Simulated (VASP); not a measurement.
# Vibrations of GaP at several levels of theory, part 2 of 3

Aim: the vibrations of GaP at the zone centre, at several levels of theory. The starting structure is a measured crystal structure from the Crystallography Open Database.

VASP 6.6.1.

Results so far: LDA T2 364.6 cm⁻¹.

### Step 3. Modes with LDA at the measured cell

Level of this step: LDA; plane waves and PAW (Ga_d, P) (VASP).

A relaxation of the atoms in the fixed cell, not shown, had nothing to move.

Input file INCAR:

```
SYSTEM = GaP
PREC = Accurate
ENCUT = 450
EDIFF = 1E-08
NELM = 100
ISMEAR = 0
SIGMA = 0.03
LREAL = .FALSE.
ALGO = Normal
GGA = CA
NBANDS = 15
LORBIT = 11
LWAVE = .FALSE.
LCHARG = .FALSE.
KPAR = 4
IBRION = 8
LEPSILON = .TRUE.
ISIF = 2
```

Input file POSCAR:

```
GaP
1.0
    0.0000000000      2.7252500000      2.7252500000
    2.7252500000      0.0000000000      2.7252500000
    2.7252500000      2.7252500000      0.0000000000
Ga P
1 1
Direct
    0.0000000000      0.0000000000      0.0000000000
    0.7500000000      0.7500000000      0.7500000000
```

Input file KPOINTS:

```
Automatic mesh
0
Gamma
10 10 10
0 0 0
```

The projector-augmented-wave data sets are Ga_d and P (LDA family, release 64).

Started as:

```console
mpirun -np 4 vasp_std
```

Output:

```text
[... set-up lines as in an earlier step ...]
 entering main loop
       N       E                     dE             d eps       ncg     rms          rms(c)
DAV:   1     0.729551376353E+02    0.72955E+02   -0.84055E+03  1473   0.157E+03
DAV:   2    -0.484434417406E+01   -0.77799E+02   -0.74104E+02  1543   0.293E+02
DAV:   3    -0.106614745865E+02   -0.58171E+01   -0.57918E+01  1788   0.662E+01
DAV:   4    -0.107586778024E+02   -0.97203E-01   -0.97162E-01  1776   0.920E+00
[...]
DAV:  12    -0.104421531752E+02    0.18517E-06   -0.49194E-07  1779   0.735E-03    0.466E-03
DAV:  13    -0.104421531528E+02    0.22384E-07   -0.19753E-07  1844   0.436E-03    0.867E-04
DAV:  14    -0.104421531522E+02    0.57662E-09   -0.82974E-09  1212   0.112E-03
   1 F= -.10442153E+02 E0= -.10442153E+02  d E =-.856900E-12
 Linear response reoptimize wavefunctions to high precision
DAV:   1    -0.104421531522E+02   -0.13642E-10   -0.16837E-09  1486   0.389E-04
DAV:   2    -0.104421531522E+02   -0.90949E-12   -0.24802E-10   922   0.153E-04
 Linear response G [H, r] |phi>, progress :
  Direction:   1
[...]
RMM:  15    -0.165251345801E+00    0.11734E-07   -0.13954E-07  8333   0.135E-05    0.934E-08
 first order change of Fermi-energy   0.62204E-04
 force on displaced ion       1 direction 1 :  -9.732   0.000   0.000
 Born effective charge ion    1 direction 1 :   2.111   0.000   0.000
 Linear response progress:
  Degree of freedom:   2/  2
       N       E                     dE             d eps       ncg     rms          rms(c)
RMM:   1    -0.508444761160E-01   -0.50844E-01    0.46989E-03 11692   0.177E+00
RMM:   2    -0.473210252272E-01    0.35235E-02   -0.58270E-03  9319   0.507E-01    0.119E-01
RMM:   3    -0.473315886986E-01   -0.10563E-04   -0.54317E-04 10345   0.164E-01    0.579E-02
RMM:   4    -0.475745596511E-01   -0.24297E-03   -0.13266E-04 10047   0.622E-02    0.110E-02
[...]
RMM:   9    -0.475640032235E-01    0.33072E-06    0.37978E-08 10694   0.292E-04    0.191E-05
RMM:  10    -0.475640987363E-01   -0.95513E-07    0.37634E-09 10258   0.102E-04    0.418E-06
RMM:  11    -0.475640942096E-01    0.45267E-08    0.83904E-09 10679   0.410E-05    0.625E-06
 first order change of Fermi-energy   0.53669E-04
 force on displaced ion       2 direction 1 :  -9.692   0.000   0.000
 Born effective charge ion    2 direction 1 :  -2.155   0.000   0.000
 Born effective charges drift removed
 Linear response finished
```

Run time: 2.9 min. Hardware: 4 MPI ranks of Intel Xeon Platinum 8259CL at 2.50GHz (Skylake/Cascade Lake), shared host; peak memory 1.3 GiB; 11 min of CPU time.

Parts of OUTCAR (step 3):

```text
  Total       -0.6871800     -0.6871800     -0.6871800     -0.0000000      0.0000000      0.0000000
  in kB      -27.1976904    -27.1976904    -27.1976904     -0.0000000      0.0000000      0.0000000
  external PRESSURE =     -27.1976904 kB  Pullay stress =       0.0000000 kB

 POSITION                                       TOTAL-FORCE (eV/Angst)
 -----------------------------------------------------------------------------------
      0.00000      0.00000      0.00000        -0.000000     -0.000000     -0.000000
      4.08788      4.08788      4.08788         0.000000      0.000000      0.000000
 -----------------------------------------------------------------------------------
    total drift:                               -0.000001     -0.000001     -0.000000

 MACROSCOPIC STATIC DIELECTRIC TENSOR (including local field effects in DFT)
 ------------------------------------------------------
          11.226305     0.000000     0.000000
[... 6 lines left out ...]
           2.098939    -0.000000     0.000000
          -0.000000     2.098939    -0.000000
           0.000000    -0.000000     2.098939
 ------------------------------------------------------

[... 1 part as in an earlier step ...]

[... 1 further part left out ...]
```

With LDA at the measured cell the mode is T2 350.8 cm⁻¹, -13.8 cm⁻¹ from LDA.

### Step 4. Modes with PBEsol

PBEsol restores the gradient expansion of exchange and is tuned for the cells of solids. The cell comes from a relaxation at this level, not shown (40.14 Å³).

INCAR, as its differences from that of step 3:

```diff
@@ -9,3 +9,3 @@
 ALGO = Normal
-GGA = CA
+GGA = PS
 NBANDS = 15
```

Input file POSCAR:

```
GaP
1.0
    0.0000000000      2.7175374239      2.7175374239
    2.7175374239      0.0000000000      2.7175374239
    2.7175374239      2.7175374239      0.0000000000
Ga P
1 1
Direct
    0.0000000000      0.0000000000      0.0000000000
    0.7500000000      0.7500000000      0.7500000000
```

KPOINTS is that of step 3.

Potentials, in the order of the species: Ga_d and P (PBE family, release 64).

Started as:

```console
mpirun -np 4 vasp_std
```

Output:

```text
[banner, memory and clock lines left out]
running    4 mpi-ranks, on    1 nodes
[...]
|                                                                             |
|               ----> ADVICE to this user running VASP <----                  |
|                                                                             |
|     You enforced a specific xc type in the INCAR file but a different       |
|     [... a line on the potential file left out ...]
|     I HOPE YOU KNOW WHAT YOU ARE DOING!                                     |
|                                                                             |

 LDA part: xc-table for (Slater+PW92), standard interpolation
 POSCAR, INCAR and KPOINTS ok, starting setup
[...]
entering main loop
       N       E                     dE             d eps       ncg     rms          rms(c)
DAV:   1     0.755288710407E+02    0.75529E+02   -0.85318E+03  1450   0.158E+03
DAV:   2    -0.441862299973E+01   -0.79947E+02   -0.76400E+02  1585   0.295E+02
[...]
RMM:  16    -0.163279398216E+00    0.81828E-09   -0.10413E-07  8647   0.199E-05    0.900E-08
 first order change of Fermi-energy   0.13040E-04
 force on displaced ion       1 direction 1 : -10.030  -0.000  -0.000
 Born effective charge ion    1 direction 1 :   2.125   0.000   0.000
 Linear response progress:
  Degree of freedom:   2/  2
       N       E                     dE             d eps       ncg     rms          rms(c)
RMM:   1    -0.502363128007E-01   -0.50236E-01    0.10010E-02 11590   0.179E+00
RMM:   2    -0.470368756782E-01    0.31994E-02   -0.58412E-03  9312   0.513E-01    0.117E-01
RMM:   3    -0.470928253834E-01   -0.55950E-04   -0.52781E-04 10342   0.166E-01    0.579E-02
RMM:   4    -0.473841161744E-01   -0.29129E-03   -0.11938E-04 10134   0.610E-02    0.109E-02
[...]
RMM:  13    -0.473819076578E-01   -0.12140E-07    0.61163E-07  8432   0.142E-05    0.368E-07
RMM:  14    -0.473818924572E-01    0.15201E-07    0.75066E-07  5860   0.102E-05    0.152E-07
RMM:  15    -0.473818906605E-01    0.17967E-08    0.69999E-07  4769   0.897E-06    0.930E-08
 first order change of Fermi-energy   0.11582E-03
 force on displaced ion       2 direction 1 :  -9.979  -0.000  -0.000
 Born effective charge ion    2 direction 1 :  -2.164   0.000   0.000
 Born effective charges drift removed
 Linear response finished
```

Wall time 3.3 min (4 MPI ranks); peak memory 1.4 GiB; 13 min of CPU time.

OUTCAR, selected parts (step 4):

```text
  Total       -0.0006061     -0.0006061     -0.0006061      0.0000000      0.0000000      0.0000000
  in kB       -0.0241942     -0.0241942     -0.0241942      0.0000000      0.0000000      0.0000000
  external PRESSURE =      -0.0241942 kB  Pullay stress =       0.0000000 kB

 POSITION                                       TOTAL-FORCE (eV/Angst)
 -----------------------------------------------------------------------------------
      0.00000      0.00000      0.00000         0.000000     -0.000000      0.000000
      4.07631      4.07631      4.07631        -0.000000      0.000000     -0.000000
 -----------------------------------------------------------------------------------
    total drift:                               -0.000001     -0.000001     -0.000000

 MACROSCOPIC STATIC DIELECTRIC TENSOR (including local field effects in DFT)
 ------------------------------------------------------
          10.883710     0.000000     0.000000
[... 6 lines left out ...]
           2.077799    -0.000000     0.000000
          -0.000000     2.077799     0.000000
           0.000000     0.000000     2.077799
 ------------------------------------------------------

[... 1 part as in an earlier step ...]

[... 1 further part left out ...]
```

With PBEsol the mode is T2 356.0 cm⁻¹, -8.6 cm⁻¹ from LDA.

### Step 5. Modes with PBE

PBE, the usual starting point, adds the gradient of the density. The cell comes from a relaxation at this level, not shown (41.67 Å³).

INCAR, as its differences from that of step 4:

```diff
@@ -9,3 +9,3 @@
 ALGO = Normal
-GGA = PS
+GGA = PE
 NBANDS = 15
```

Input file POSCAR:

```
GaP
1.0
    0.0000000000      2.7516955794      2.7516955794
    2.7516955794      0.0000000000      2.7516955794
    2.7516955794      2.7516955794      0.0000000000
Ga P
1 1
Direct
    0.0000000000      0.0000000000      0.0000000000
    0.7500000000      0.7500000000      0.7500000000
```

KPOINTS is that of step 4.

Started as:

```console
mpirun -np 4 vasp_std
```

Output:

```text
[banner, memory and clock lines left out]
running    4 mpi-ranks, on    1 nodes
[...]
LDA part: xc-table for (Slater+PW92), standard interpolation
 POSCAR, INCAR and KPOINTS ok, starting setup
[...]
entering main loop
       N       E                     dE             d eps       ncg     rms          rms(c)
DAV:   1     0.748867586781E+02    0.74887E+02   -0.84876E+03  1474   0.157E+03
DAV:   2    -0.356562848101E+01   -0.78452E+02   -0.75319E+02  1571   0.294E+02
DAV:   3    -0.929115165145E+01   -0.57255E+01   -0.57054E+01  1732   0.654E+01
DAV:   4    -0.938551047690E+01   -0.94359E-01   -0.94335E-01  1746   0.911E+00
[...]
DAV:  13    -0.912452475436E+01   -0.34014E-06   -0.97103E-07  1704   0.865E-03    0.185E-03
DAV:  14    -0.912452477049E+01   -0.16127E-07   -0.38112E-08  1809   0.159E-03    0.149E-03
DAV:  15    -0.912452477207E+01   -0.15793E-08   -0.28900E-09  1244   0.406E-04
   1 F= -.91245248E+01 E0= -.91245248E+01  d E =-.334718E-17
 Linear response reoptimize wavefunctions to high precision
[...]
RMM:  17    -0.162850499650E+00    0.78685E-08   -0.63276E-08  7296   0.175E-05    0.249E-08
 first order change of Fermi-energy  -0.25629E-04
 force on displaced ion       1 direction 1 :  -9.386  -0.000  -0.000
 Born effective charge ion    1 direction 1 :   2.204   0.000   0.000
 Linear response progress:
  Degree of freedom:   2/  2
       N       E                     dE             d eps       ncg     rms          rms(c)
RMM:   1    -0.506793072760E-01   -0.50679E-01    0.96942E-03 11566   0.173E+00
RMM:   2    -0.473253833748E-01    0.33539E-02   -0.56633E-03  9309   0.487E-01    0.116E-01
RMM:   3    -0.474046050074E-01   -0.79222E-04   -0.46056E-04 10352   0.154E-01    0.577E-02
RMM:   4    -0.477382817001E-01   -0.33368E-03   -0.10271E-04 10020   0.594E-02    0.115E-02
[...]
RMM:  10    -0.477452715055E-01   -0.10487E-06   -0.16660E-08 10447   0.106E-04    0.574E-06
RMM:  11    -0.477452942417E-01   -0.22736E-07    0.39491E-09 10443   0.427E-05    0.673E-06
RMM:  12    -0.477452944578E-01   -0.21613E-09    0.77446E-10 10500   0.207E-05    0.704E-07
 first order change of Fermi-energy   0.15878E-03
 force on displaced ion       2 direction 1 :  -9.383   0.000   0.000
 Born effective charge ion    2 direction 1 :  -2.243   0.000   0.000
 Born effective charges drift removed
 Linear response finished
```

The job ended after 3.2 min (4 MPI ranks; peak memory 1.4 GiB).

Parts of OUTCAR (step 5):

```text
  Total        0.0075765      0.0075765      0.0075765      0.0000000      0.0000000     -0.0000000
  in kB        0.2913050      0.2913050      0.2913050      0.0000000      0.0000000     -0.0000000
  external PRESSURE =       0.2913050 kB  Pullay stress =       0.0000000 kB

 POSITION                                       TOTAL-FORCE (eV/Angst)
 -----------------------------------------------------------------------------------
      0.00000      0.00000      0.00000        -0.000000     -0.000000     -0.000000
      4.12754      4.12754      4.12754         0.000000      0.000000      0.000000
 -----------------------------------------------------------------------------------
    total drift:                               -0.000003     -0.000003     -0.000003

 MACROSCOPIC STATIC DIELECTRIC TENSOR (including local field effects in DFT)
 ------------------------------------------------------
          10.943747     0.000000    -0.000000
           0.000000    10.943747     0.000000
          -0.000000     0.000000    10.943747
 ------------------------------------------------------

 MACROSCOPIC STATIC DIELECTRIC TENSOR IONIC CONTRIBUTION
 ------------------------------------------------------
           2.293226    -0.000000    -0.000000
          -0.000000     2.293226     0.000000
          -0.000000     0.000000     2.293226
 ------------------------------------------------------

[... 1 part as in an earlier step ...]

[... 1 further part left out ...]
```

With PBE the mode is T2 344.9 cm⁻¹, -19.7 cm⁻¹ from LDA.

### Step 6. Modes with PBEsol + D3(BJ)

D3 with Becke-Johnson damping keeps a finite attraction at short range. The cell comes from a relaxation at this level, not shown (39.10 Å³).

INCAR, as its differences from that of step 5:

```diff
@@ -9,3 +9,4 @@
 ALGO = Normal
-GGA = PE
+GGA = PS
+IVDW = 12
 NBANDS = 15
@@ -15,4 +16,6 @@
 KPAR = 4
-IBRION = 8
-LEPSILON = .TRUE.
+IBRION = 6
+NFREE = 2
+POTIM = 0.015
+NSW = 1
 ISIF = 2
```

Input file POSCAR:

```
GaP
1.0
    0.0000000000      2.6938462432      2.6938462432
    2.6938462432      0.0000000000      2.6938462432
    2.6938462432      2.6938462432      0.0000000000
Ga P
1 1
Direct
    0.0000000000      0.0000000000      0.0000000000
    0.7500000000      0.7500000000      0.7500000000
```

KPOINTS is that of step 5.

Started as:

```console
mpirun -np 4 vasp_std
```

Output:

```text
[banner, memory and clock lines left out]
running    4 mpi-ranks, on    1 nodes
[...]
[... a notice as in an earlier step ...]

 LDA part: xc-table for (Slater+PW92), standard interpolation
 POSCAR, INCAR and KPOINTS ok, starting setup
[...]
entering main loop
       N       E                     dE             d eps       ncg     rms          rms(c)
DAV:   1     0.768243103799E+02    0.76824E+02   -0.84535E+03  1457   0.159E+03
DAV:   2    -0.427031043912E+01   -0.81095E+02   -0.77239E+02  1578   0.305E+02
DAV:   3    -0.101208878434E+02   -0.58506E+01   -0.58279E+01  1795   0.670E+01
DAV:   4    -0.102112549113E+02   -0.90367E-01   -0.90328E-01  1774   0.898E+00
[...]
DAV:  14    -0.991525384948E+01    0.15572E-07   -0.50173E-09  1384   0.870E-04    0.784E-04
DAV:  15    -0.991525383761E+01    0.11868E-07   -0.19256E-09  1027   0.329E-04    0.223E-05
DAV:  16    -0.991525383710E+01    0.51023E-09   -0.35607E-10   908   0.251E-04
   1 F= -.10497584E+02 E0= -.10497584E+02  d E =-.107543E-24
[... from here on, the cycles between the ionic steps are left out ...]
   2 F= -.10496387E+02 E0= -.10496387E+02  d E =-.153225E-18
   3 F= -.10496387E+02 E0= -.10496387E+02  d E =-.155071E-18
   4 F= -.10496389E+02 E0= -.10496389E+02  d E =-.155445E-18
   5 F= -.10496388E+02 E0= -.10496388E+02  d E =-.155371E-18
 Finite differences progress:
  Degree of freedom:   2/  2
  Displacement:        2/  2
  Total:               4/  4
```

Wall time 49 s (4 MPI ranks); peak memory 1.1 GiB; 3.2 min of CPU time.

From OUTCAR (step 6):

```text
 Edisp (eV)   -0.58233

 Edisp (eV)   -0.58233

  Total       0.00069     0.00360     0.00360     0.00000    -0.13029     0.00000
  in kB       0.02821     0.14745     0.14745     0.00000    -5.33924     0.00000
  external pressure =        0.11 kB  Pullay stress =        0.00 kB

 POSITION                                       TOTAL-FORCE (eV/Angst)
 -----------------------------------------------------------------------------------
      0.00000      0.00000      0.00000        -0.159505      0.000000      0.000000
      4.02577      4.04077      4.04077         0.159505     -0.000000     -0.000000
 -----------------------------------------------------------------------------------
    total drift:                               -0.000081     -0.000001     -0.000001

  FREE ENERGIE OF THE ION-ELECTRON SYSTEM (eV)
  ---------------------------------------------------
  free  energy   TOTEN  =       -10.4963883142 eV

  energy  without entropy=      -10.4963883142  energy(sigma->0) =      -10.49638831

[... 1 part as in an earlier step ...]

[... 2 further parts left out ...]
[key lines of the parts left out:]
E-fermi :   5.1453
```

The last energy, forces and stress in OUTCAR belong to the last displaced cell, not to that of POSCAR.

With PBEsol + D3(BJ) the mode is T2 367.2 cm⁻¹, +2.6 cm⁻¹ from LDA.

### Step 7. Modes with r2SCAN

r2SCAN adds the kinetic-energy density, costs more than a GGA and is run with LASPH. The cell comes from a relaxation at this level, not shown (40.43 Å³).

INCAR, as its differences from that of step 6:

```diff
@@ -9,4 +9,4 @@
 ALGO = Normal
-GGA = PS
-IVDW = 12
+METAGGA = R2SCAN
+LASPH = .TRUE.
 NBANDS = 15
```

Input file POSCAR:

```
GaP
1.0
    0.0000000000      2.7242161135      2.7242161135
    2.7242161135      0.0000000000      2.7242161135
    2.7242161135      2.7242161135      0.0000000000
Ga P
1 1
Direct
    0.0000000000      0.0000000000      0.0000000000
    0.7500000000      0.7500000000      0.7500000000
```

KPOINTS is that of step 6.

Started as:

```console
mpirun -np 4 vasp_std
```

Output:

```text
[banner, memory and clock lines left out]
running    4 mpi-ranks, on    1 nodes
[...]
[... a notice as in an earlier step ...]

 LDA part: xc-table for (None), standard interpolation
 POSCAR, INCAR and KPOINTS ok, starting setup
[...]
entering main loop
       N       E                     dE             d eps       ncg     rms          rms(c)
DAV:   1     0.631951758592E+02    0.63195E+02   -0.88369E+03  1481   0.162E+03
DAV:   2    -0.177678845497E+02   -0.80963E+02   -0.77652E+02  1543   0.307E+02
DAV:   3    -0.236500132496E+02   -0.58821E+01   -0.58617E+01  1795   0.676E+01
DAV:   4    -0.237393635962E+02   -0.89350E-01   -0.89332E-01  1617   0.909E+00
[...]
DAV:  13    -0.214635979052E+02   -0.80606E-06   -0.29255E-07  1868   0.810E-03    0.141E-03
DAV:  14    -0.214635983032E+02   -0.39802E-06   -0.21229E-08  1602   0.140E-03    0.102E-03
DAV:  15    -0.214635983014E+02    0.18144E-08   -0.19857E-08  1416   0.328E-03
   1 F= -.21463598E+02 E0= -.21463598E+02  d E =-.516508E-13
[... from here on, the cycles between the ionic steps are left out ...]
   2 F= -.21462470E+02 E0= -.21462470E+02  d E =-.597759E-24
   3 F= -.21462475E+02 E0= -.21462475E+02  d E =-.597032E-24
   4 F= -.21462446E+02 E0= -.21462446E+02  d E =-.651505E-24
   5 F= -.21462442E+02 E0= -.21462442E+02  d E =-.651566E-24
 Finite differences progress:
  Degree of freedom:   2/  2
  Displacement:        2/  2
  Total:               4/  4
```

It took 4.1 min on 4 MPI ranks; peak memory 1.1 GiB.

From OUTCAR (step 7):

```text
  Total       -0.0000238      0.0024759      0.0024759      0.0000000     -0.1123598      0.0000000
  in kB       -0.0009429      0.0981046      0.0981046      0.0000000     -4.4521214      0.0000000
  external PRESSURE =       0.0650888 kB  Pullay stress =       0.0000000 kB

 POSITION                                       TOTAL-FORCE (eV/Angst)
 -----------------------------------------------------------------------------------
      0.00000      0.00000      0.00000        -0.154622      0.000000      0.000000
      4.07132      4.08632      4.08632         0.154622     -0.000000     -0.000000
 -----------------------------------------------------------------------------------
    total drift:                               -0.001557      0.000006      0.000006

  FREE ENERGIE OF THE ION-ELECTRON SYSTEM (eV)
  ---------------------------------------------------
  free  energy   TOTEN  =       -21.4624416208 eV

  energy  without entropy=      -21.4624416208  energy(sigma->0) =      -21.46244162

[... 1 part as in an earlier step ...]

[... 2 further parts left out ...]
[key lines of the parts left out:]
E-fermi :   4.7202
```

With r2SCAN the mode is T2 360.1 cm⁻¹, -4.5 cm⁻¹ from LDA.

### Going back: too coarse a k mesh for the dielectric tensor

The dielectric tensor of the phonon run in step 3 comes from a 10×10×10 mesh. It converges far more slowly with the k mesh than the energy does, because the transitions with the least energy weigh most and often lie in a small part of the zone. VASP doesn't warn of that, so only denser meshes can show it.

The rerun has a denser mesh (without the modes, to save time). Changes to INCAR:

```diff
-KPAR = 4
+KPAR = 8
-IBRION = 8
```

KPOINTS:

```
Automatic mesh
0
Gamma
20 20 20
0 0 0
```

KPAR shares the k points among the ranks. The runs side by side:

| run | k mesh | ε∞ xx | wall time |
| --- | --- | --- | --- |
| first run | 10×10×10 | 11.226 | 2.9 min |
| the same again | 10×10×10 | 11.226 | 80 s |
| test | 15×15×15 | 10.873 | 1.9 min |
| rerun | 20×20×20 | 10.841 | 4 min |

The last step of the series changes these results by at most 0.033 in ε∞, which is about how well the rerun is converged in this setting. The first run was on 4 MPI ranks of Intel Xeon Platinum 8259CL at 2.50GHz (Skylake/Cascade Lake), shared host. The new runs used another build of VASP 6.6.1, on 8 MPI ranks of AMD EPYC (Zen 5) in a virtual machine, shared host.

The same test was made on these other runs of the study:

| run | quantity | first | rerun | wall time, on various hosts |
| --- | --- | --- | --- | --- |
| PBEsol phonon run (step 4), rerun on 20×20×20 | ε∞ xx | 10.884 | 10.572 | 3.3 min (4 ranks) → 4.2 min (16 ranks) |
| PBE phonon run (step 5), rerun on 20×20×20 | ε∞ xx | 10.944 | 10.594 | 3.2 min (4 ranks) → 6.1 min (8 ranks) |

ε∞ xx goes from 11.226 to 10.841 (-3.4 %). These values supersede the first ones. Other numbers and conclusions that rest on the first run may be off too.

(Part 2 of 3 ends here.)

[Lines on the potential files, build, host, timing and source positions are cut from VASP's logs without a mark.]

[Logs are printed without paths, hosts, clocks, repeated set-up lines and the standing remarks that a program may print on its own settings, such as how far it seeks lower states.]

[Hosts, paths, dates, database ids (printed as entryN), source tags and the programs' standing remarks are cut or masked in the printed files.]
